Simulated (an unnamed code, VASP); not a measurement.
# Cross-check of C between VASP and the unnamed code

Wanted: the spread between two codes on one cell, functional and k mesh. The cell is taken from a series of runs on this material, whose earlier steps may have relaxed, scaled, displaced or heated it; both programs get it as it stands.

Method: plane waves, with VASP 6.6.1 beside it; PBEsol, in the unnamed code.

### 1. The structure

The cell holds 2 atoms: 2 C. Its edges and angles: a = 2.582 Å, b = 2.490 Å, c = 23.800 Å, α = 90.0°, β = 90.0°, γ = 121.2°. Vacuum lies along c.

### 2. VASP: zone-centre phonons, PBEsol, pair 1

Second derivatives magnify differences that forces hide, and they need a tight electronic threshold.

Lines of VASP's logs that name or quote its potential files are left out.

INCAR reads:

```
SYSTEM = C
PREC = Accurate
ENCUT = 600
EDIFF = 1E-08
NELM = 120
ISMEAR = 0
SIGMA = 0.01
LREAL = .FALSE.
ALGO = Normal
GGA = PS
NBANDS = 10
LORBIT = 11
LWAVE = .FALSE.
LCHARG = .FALSE.
ISIF = 2
LDIPOL = .TRUE.
IDIPOL = 3
DIPOL = 0.5 0.5 0.42
LVHAR = .TRUE.
IBRION = 8
LASPH = .TRUE.
GGA_COMPAT = .FALSE.
EFERMI = MIDGAP
NELMDL = -8
KPAR = 2
```

POSCAR reads:

```
C
1.0
    2.5815814110      0.0000000000      0.0000000000
   -1.2907907055      2.1292524609      0.0000000000
    0.0000000000      0.0000000000     23.8000000000
C
2
Direct
    0.3324501798      0.6649003596      0.4201680672
    0.6675498202      0.3350996404      0.4201680672
```

KPOINTS reads:

```
Automatic mesh
0
Gamma
24 24 1
0 0 0
```

PAW data sets: C (PBE family, release 64).

Started as:

```console
$ mpirun -np 2 vasp_std
```

Numbers of over 12 decimals in the logs are rounded to 6 here.

Log:

```text
[banner, memory and clock lines left out]
running    2 mpi-ranks, on    1 nodes
 distrk:  each k-point on    1 cores,    2 groups
 distr:  one band on    1 cores,    1 groups

 POSCAR found type information on POSCAR C
 POSCAR found :  1 types and       2 ions
|                                                                             |
|               ----> ADVICE to this user running VASP <----                  |
|                                                                             |
|     You enforced a specific xc type in the INCAR file but a different       |
|     [... a line on the potential file left out ...]
|     I HOPE YOU KNOW WHAT YOU ARE DOING!                                     |
|                                                                             |

 LDA part: xc-table for (Slater+PW92), standard interpolation
 POSCAR, INCAR and KPOINTS ok, starting setup
 FFT: planning ... GRIDC
 FFT: planning ... GRID_SOFT
 FFT: planning ... GRID
 WAVECAR not read
 entering main loop
       N       E                     dE             d eps       ncg     rms          rms(c)
DAV:   1     0.621649252389E+02    0.62165E+02   -0.32763E+03  3156   0.626E+02
DAV:   2    -0.140612763777E+02   -0.76226E+02   -0.62503E+02  4502   0.117E+02
DAV:   3    -0.201256161545E+02   -0.60643E+01   -0.60259E+01  4500   0.476E+01
DAV:   4    -0.201891266982E+02   -0.63511E-01   -0.63492E-01  4978   0.528E+00
DAV:   5    -0.201894844515E+02   -0.35775E-03   -0.35774E-03  4606   0.311E-01
DAV:   6    -0.201894884946E+02   -0.40432E-05   -0.40431E-05  4994   0.229E-02
DAV:   7    -0.201894885033E+02   -0.86945E-08   -0.86954E-08  4760   0.126E-03
DAV:   8    -0.201894885034E+02   -0.10027E-09   -0.10937E-09  5062   0.962E-05    0.583E+00
DAV:   9    -0.194488636346E+02    0.74062E+00   -0.67395E-01  3666   0.482E+00    0.339E+00
DAV:  10    -0.191652205656E+02    0.28364E+00   -0.93109E-01  4214   0.559E+00    0.767E-01
DAV:  11    -0.191620177045E+02    0.32029E-02   -0.22672E-02  4030   0.993E-01    0.101E-01
DAV:  12    -0.191612951501E+02    0.72255E-03   -0.76284E-04  4648   0.170E-01    0.718E-02
DAV:  13    -0.191601039160E+02    0.11912E-02   -0.23865E-03  4028   0.201E-01    0.568E-02
DAV:  14    -0.191601682967E+02   -0.64381E-04   -0.13611E-04  3996   0.639E-02    0.251E-02
[...]
DAV:  18    -0.191615941320E+02   -0.14603E-03   -0.11413E-05  3872   0.124E-02    0.237E-03
DAV:  19    -0.191616112030E+02   -0.17071E-04   -0.32033E-07  4252   0.249E-03    0.847E-04
DAV:  20    -0.191616271317E+02   -0.15929E-04   -0.43820E-07  3582   0.272E-03    0.927E-04
DAV:  21    -0.191616281590E+02   -0.10273E-05   -0.72305E-09  4258   0.499E-04    0.224E-04
DAV:  22    -0.191616303313E+02   -0.21723E-05   -0.25585E-08  3434   0.622E-04    0.148E-04
DAV:  23    -0.191616304517E+02   -0.12040E-06   -0.55891E-10  4118   0.131E-04    0.548E-05
DAV:  24    -0.191616305297E+02   -0.78025E-07   -0.82328E-10  3482   0.112E-04    0.829E-06
DAV:  25    -0.191616305342E+02   -0.44103E-08   -0.10419E-11  4074   0.218E-05
   1 F= -.19161631E+02 E0= -.19161631E+02  d E =0.000000E+00
 Linear response reoptimize wavefunctions to high precision
DAV:   1    -0.191616305368E+02   -0.25981E-08   -0.80477E-12  3342   0.247E-05
DAV:   2    -0.191616305367E+02    0.86402E-11    0.43290E-12  4786   0.111E-06
 Linear response DOF=           3
 Linear response progress:
  Degree of freedom:   1/  3
       N       E                     dE             d eps       ncg     rms          rms(c)
RMM:   1    -0.122029052610E+00   -0.12203E+00    0.25947E-02 12512   0.219E+00
RMM:   2    -0.115065036505E+00    0.69640E-02   -0.39195E-03 10961   0.468E-01    0.210E-01
RMM:   3    -0.115149164790E+00   -0.84128E-04   -0.57288E-04  8748   0.172E-01    0.115E-01
RMM:   4    -0.115992707930E+00   -0.84354E-03   -0.64663E-04  8735   0.166E-01    0.122E-02
RMM:   5    -0.115884480837E+00    0.10823E-03   -0.16568E-05  9410   0.281E-02    0.216E-03
RMM:   6    -0.115883755903E+00    0.72493E-06   -0.12192E-06  9920   0.473E-03    0.687E-04
RMM:   7    -0.115876490012E+00    0.72659E-05    0.50747E-08 10847   0.152E-03    0.206E-04
RMM:   8    -0.115877820081E+00   -0.13301E-05    0.67645E-08 11113   0.517E-04    0.449E-05
RMM:   9    -0.115877376121E+00    0.44396E-06   -0.11207E-08 12155   0.195E-04    0.799E-06
RMM:  10    -0.115877485751E+00   -0.10963E-06    0.41711E-08 12479   0.805E-05    0.538E-06
RMM:  11    -0.115877442510E+00    0.43241E-07    0.11614E-07 12635   0.564E-05    0.664E-07
RMM:  12    -0.115877443131E+00   -0.62080E-09    0.34522E-08 12348   0.472E-05    0.168E-07
 first order change of Fermi-energy  -0.64371E-05
 force on displaced ion       1 direction 1 : -42.880  -0.009   0.000
 Linear response progress:
  Degree of freedom:   2/  3
       N       E                     dE             d eps       ncg     rms          rms(c)
RMM:   1    -0.122788232905E+00   -0.12279E+00    0.38078E-02  6811   0.222E+00
RMM:   2    -0.116304586226E+00    0.64836E-02   -0.50351E-03  6074   0.489E-01    0.216E-01
RMM:   3    -0.116389444195E+00   -0.84858E-04   -0.66935E-04  4794   0.179E-01    0.118E-01
RMM:   4    -0.117244820727E+00   -0.85538E-03   -0.61314E-04  6014   0.165E-01    0.136E-02
RMM:   5    -0.117224337821E+00    0.20483E-04   -0.12734E-05  6063   0.243E-02    0.544E-03
RMM:   6    -0.117184235779E+00    0.40102E-04   -0.70767E-07  5867   0.717E-03    0.573E-04
RMM:   7    -0.117180167601E+00    0.40682E-05   -0.85020E-08  5839   0.154E-03    0.274E-04
RMM:   8    -0.117179447850E+00    0.71975E-06   -0.24932E-08  6130   0.513E-04    0.772E-05
RMM:   9    -0.117179118484E+00    0.32937E-06   -0.11175E-08  6787   0.230E-04    0.531E-05
RMM:  10    -0.117179236601E+00   -0.11812E-06   -0.51088E-08  7003   0.305E-04    0.310E-05
RMM:  11    -0.117179088265E+00    0.14834E-06   -0.41640E-08  7081   0.174E-04    0.234E-05
RMM:  12    -0.117179143216E+00   -0.54951E-07   -0.76906E-08  7096   0.102E-04    0.942E-06
RMM:  13    -0.117179174407E+00   -0.31191E-07   -0.40919E-08  7116   0.122E-04    0.529E-06
RMM:  14    -0.117179127239E+00    0.47168E-07    0.58103E-08  7188   0.643E-05    0.288E-06
RMM:  15    -0.117179140934E+00   -0.13695E-07    0.61484E-08  7117   0.652E-05    0.103E-06
RMM:  16    -0.117179133621E+00    0.73122E-08   -0.14882E-08  7083   0.545E-05    0.684E-07
 first order change of Fermi-energy   0.21163E+00
 force on displaced ion       1 direction 2 :  -0.000 -49.154   0.000
 Linear response progress:
  Degree of freedom:   3/  3
       N       E                     dE             d eps       ncg     rms          rms(c)
RMM:   1    -0.138241855604E+00   -0.13824E+00    0.73375E-03  7155   0.172E+00
RMM:   2    -0.138010399779E+00    0.23146E-03   -0.14637E-03  6103   0.248E-01    0.157E-01
RMM:   3    -0.137841081018E+00    0.16932E-03   -0.86759E-05  5437   0.662E-02    0.913E-02
RMM:   4    -0.138024683840E+00   -0.18360E-03   -0.13937E-04  6562   0.748E-02    0.889E-03
RMM:   5    -0.138092621388E+00   -0.67938E-04   -0.15687E-05  6154   0.201E-02    0.400E-03
RMM:   6    -0.138190895559E+00   -0.98274E-04   -0.35917E-06  6143   0.850E-03    0.254E-03
RMM:   7    -0.138322156655E+00   -0.13126E-03   -0.77682E-06  6690   0.973E-03    0.135E-03
RMM:   8    -0.138340763536E+00   -0.18607E-04   -0.20395E-06  6940   0.483E-03    0.631E-04
RMM:   9    -0.138340485292E+00    0.27824E-06   -0.95750E-07  6861   0.289E-03    0.241E-04
RMM:  10    -0.138333163670E+00    0.73216E-05   -0.15728E-07  7116   0.121E-03    0.170E-04
RMM:  11    -0.138325830443E+00    0.73332E-05   -0.76163E-08  7080   0.943E-04    0.565E-05
RMM:  12    -0.138322845699E+00    0.29847E-05   -0.62141E-09  7105   0.274E-04    0.376E-05
RMM:  13    -0.138322001345E+00    0.84435E-06   -0.26676E-09  7099   0.178E-04    0.869E-06
RMM:  14    -0.138321879353E+00    0.12199E-06   -0.23841E-09  6904   0.132E-04    0.528E-06
RMM:  15    -0.138321903519E+00   -0.24166E-07    0.77296E-09  6772   0.570E-05    0.253E-06
RMM:  16    -0.138322414876E+00   -0.51136E-06    0.53610E-09  6979   0.739E-05    0.208E-06
RMM:  17    -0.138322494833E+00   -0.79957E-07    0.10222E-08  6976   0.438E-05    0.154E-06
RMM:  18    -0.138322716023E+00   -0.22119E-06    0.37231E-08  6601   0.525E-05    0.304E-07
RMM:  19    -0.138322734462E+00   -0.18440E-07    0.13485E-08  6651   0.409E-05    0.174E-07
RMM:  20    -0.138322742721E+00   -0.82586E-08    0.41428E-08  6554   0.410E-05    0.740E-08
 first order change of Fermi-energy   0.10779E+00
 force on displaced ion       1 direction 3 :   0.000   0.000 -16.880
 Linear response finished
```

Hardware: 2 MPI ranks of Intel Xeon Platinum 8259CL at 2.50GHz (Skylake/Cascade Lake), shared host.

From OUTCAR (step 2):

```text
ion  position               nearest neighbor table
   1  0.332  0.665  0.420-   2 1.43   2 1.47   2 1.47
   2  0.668  0.335  0.420-   1 1.43   1 1.47   1 1.47

  LATTYP: Found a base centered orthorhombic cell.
 ALAT       =     2.5815814110
 B/A-ratio  =     1.6495721977
 C/A-ratio  =     9.2191553203

 Subroutine GETGRP returns: Found  8 space group operations
 (whereof  4 operations were pure point group operations)

The static configuration has the point symmetry C_2v.
 The point group associated with its full space group is D_2h.

 Found    157 irreducible k-points:

   k-points           NKPTS =    157   k-points in BZ     NKDIM =    157   number of bands    NBANDS=     10

   dimension x,y,z NGX =    24 NGY =   20 NGZ =  192
   dimension x,y,z NGXF=    48 NGYF=   40 NGZF=  384

   ENCUT  =  600.0 eV  44.10 Ry    6.64 a.u.   5.16  4.97 47.53*2*pi/ulx,y,z

   NELECT =       8.0000    total number of electrons

 k-points in reciprocal lattice and weights: Automatic mesh
   0.00000000  0.00000000  0.00000000       0.002
   0.04166667 -0.00000000  0.00000000       0.007
   0.08333333  0.00000000  0.00000000       0.007
   0.12500000  0.00000000  0.00000000       0.007
   0.16666667  0.00000000  0.00000000       0.007
   0.20833333  0.00000000  0.00000000       0.007
   0.25000000  0.00000000  0.00000000       0.007
   0.29166667  0.00000000  0.00000000       0.007
   0.33333333  0.00000000  0.00000000       0.007
[...]
0.08333333  0.45833333  0.00000000       0.003
   0.00000000  0.50000000  0.00000000       0.002

 dipolmoment           0.000000      0.000000      0.000000 electrons x Angstroem

 average (electrostatic) potential at core
       1 -58.8696       2 -58.8696

  Total       -5.2557300     -0.8869301     -0.0336621      0.0000000      0.0000000      0.0000000
  in kB      -64.3655798    -10.8620058     -0.4122510      0.0000000      0.0000000      0.0000000
  external PRESSURE =     -25.2132789 kB  Pullay stress =       0.0000000 kB

  energy-cutoff  :      600.00
  volume of cell :      130.82
      direct lattice vectors                 reciprocal lattice vectors
     2.581581411  0.000000000  0.000000000     0.387359467  0.234824197  0.000000000
    -1.290790706  2.129252461  0.000000000     0.000000000  0.469648395  0.000000000
     0.000000000  0.000000000 23.800000000     0.000000000  0.000000000  0.042016807

 POSITION                                       TOTAL-FORCE (eV/Angst)
 -----------------------------------------------------------------------------------
      0.00000      1.41574     10.00000         0.000000     -0.016189      0.000000
      1.29079      0.71351     10.00000         0.000000      0.016189      0.000000
 -----------------------------------------------------------------------------------
    total drift:                               -0.000000      0.000000      0.000002

 Eigenvectors and eigenvalues of the dynamical matrix
 ----------------------------------------------------

   1 f  =   44.725409 THz   281.018035 2PiTHz 1491.879070 cm-1   184.969347 meV
             X         Y         Z           dx          dy          dz
      0.000000  1.415741 10.000000     0.000000    0.707107    0.000000
      1.290791  0.713512 10.000000    -0.000000   -0.707107    0.000000

   2 f  =   41.773766 THz   262.472315 2PiTHz 1393.422859 cm-1   172.762338 meV
             X         Y         Z           dx          dy          dz
      0.000000  1.415741 10.000000     0.707107   -0.000000   -0.000000
      1.290791  0.713512 10.000000    -0.707107    0.000000    0.000000

   3 f  =   26.209443 THz   164.678789 2PiTHz  874.252921 cm-1   108.393499 meV
             X         Y         Z           dx          dy          dz
      0.000000  1.415741 10.000000     0.000000    0.000000   -0.707107
      1.290791  0.713512 10.000000     0.000000    0.000000    0.707107

   4 f/i=    0.000000 THz     0.000001 2PiTHz    0.000005 cm-1     0.000001 meV
             X         Y         Z           dx          dy          dz
      0.000000  1.415741 10.000000     0.000000   -0.000000    0.707107
      1.290791  0.713512 10.000000     0.000000    0.000000    0.707107

   5 f/i=    0.000000 THz     0.000003 2PiTHz    0.000014 cm-1     0.000002 meV
             X         Y         Z           dx          dy          dz
      0.000000  1.415741 10.000000     0.653281    0.270598    0.000000
      1.290791  0.713512 10.000000     0.653281    0.270598    0.000000

   6 f/i=    0.000001 THz     0.000004 2PiTHz    0.000023 cm-1     0.000003 meV
             X         Y         Z           dx          dy          dz
      0.000000  1.415741 10.000000    -0.270598    0.653281    0.000000
      1.290791  0.713512 10.000000    -0.270598    0.653281    0.000000

 ELASTIC MODULI CONTR FROM IONIC RELAXATION (kBar)
 Direction    XX          YY          ZZ          XY          YZ          ZX
 --------------------------------------------------------------------------------
 XX          -5.6377     16.5196      0.0095      0.0000      0.0000      0.0000
 YY          16.5196    -48.4055     -0.0279      0.0000     -0.0000      0.0000
 ZZ           0.0095     -0.0279     -0.0000      0.0000     -0.0000      0.0000
 XY           0.0000      0.0000      0.0000     -5.2722      0.0000      0.0000
 YZ           0.0000     -0.0000     -0.0000      0.0000     -0.0003      0.0000
 ZX           0.0000      0.0000      0.0000      0.0000      0.0000      0.0000
 --------------------------------------------------------------------------------

 vacuum level on the upper side and lower side of the slab         1.238         1.238
```

The gap is read on the k-mesh alone, so it is an upper bound where the band edges lie off the mesh. Energies printed during the response cycles are not total energies of the cell. The PAW data sets were made with PBE, which is usual practice but a small mismatch for other functionals.

### Rerun: the dipole correction in a response run

The input of VASP's phonon run in step 2 combines linear response (IBRION = 8) with the dipole correction (LDIPOL). VASP doesn't warn of that, but in this version the combination can spoil the modes that move atoms along the normal.

The rerun leaves the dipole correction out. Changes to INCAR:

```diff
-LDIPOL = .TRUE.
-IDIPOL = 3
-DIPOL = 0.5 0.5 0.42
-LVHAR = .TRUE.
-KPAR = 2
+KPAR = 4
```

KPAR shares the k points among the ranks. The runs of the test:

| run | LDIPOL |
| --- | --- |
| first run | on |
| rerun | off |
| finite displacements | on |

The modes in cm⁻¹, with imaginary ones negative and each column sorted, so that a row need not be the same vibration throughout:

| no. | first run | rerun | finite displacements |
| --- | --- | --- | --- |
| 1 | 0.0 | 0.0 | 0.0 |
| 2 | 0.0 | 0.0 | 0.0 |
| 3 | 0.0 | 0.0 | 0.0 |
| 4 | 874.3 | 874.2 | 874.3 |
| 5 | 1393.4 | 1393.4 | 1394.1 |
| 6 | 1491.9 | 1491.9 | 1491.8 |

Finite displacements (IBRION = 6) are an independent check, and do work with the dipole correction. Row by row, the rerun and that check differ by at most 0.7 cm⁻¹. The first run was on 2 MPI ranks of Intel Xeon Platinum 8259CL at 2.50GHz (Skylake/Cascade Lake), shared host. The new runs used another build of VASP 6.6.1, on 4 MPI ranks of AMD EPYC (Zen 4) in a virtual machine, shared host.

Row by row, the first run and the rerun differ by at most 0.1 cm⁻¹. The other numbers above are still those of the first settings.

[end of part 1 of 2]

[Lines on the potential files, build, host, timing and source positions are cut from VASP's logs without a mark.]

[Logs are printed without paths, hosts, clocks, repeated set-up lines and the standing remarks that a program may print on its own settings, such as how far it seeks lower states.]

[Hosts, paths, dates, database ids (printed as entryN), source tags and the programs' standing remarks are cut or masked in the printed files.]

[VASP runs that did not converge can be left out without a line of their own.]
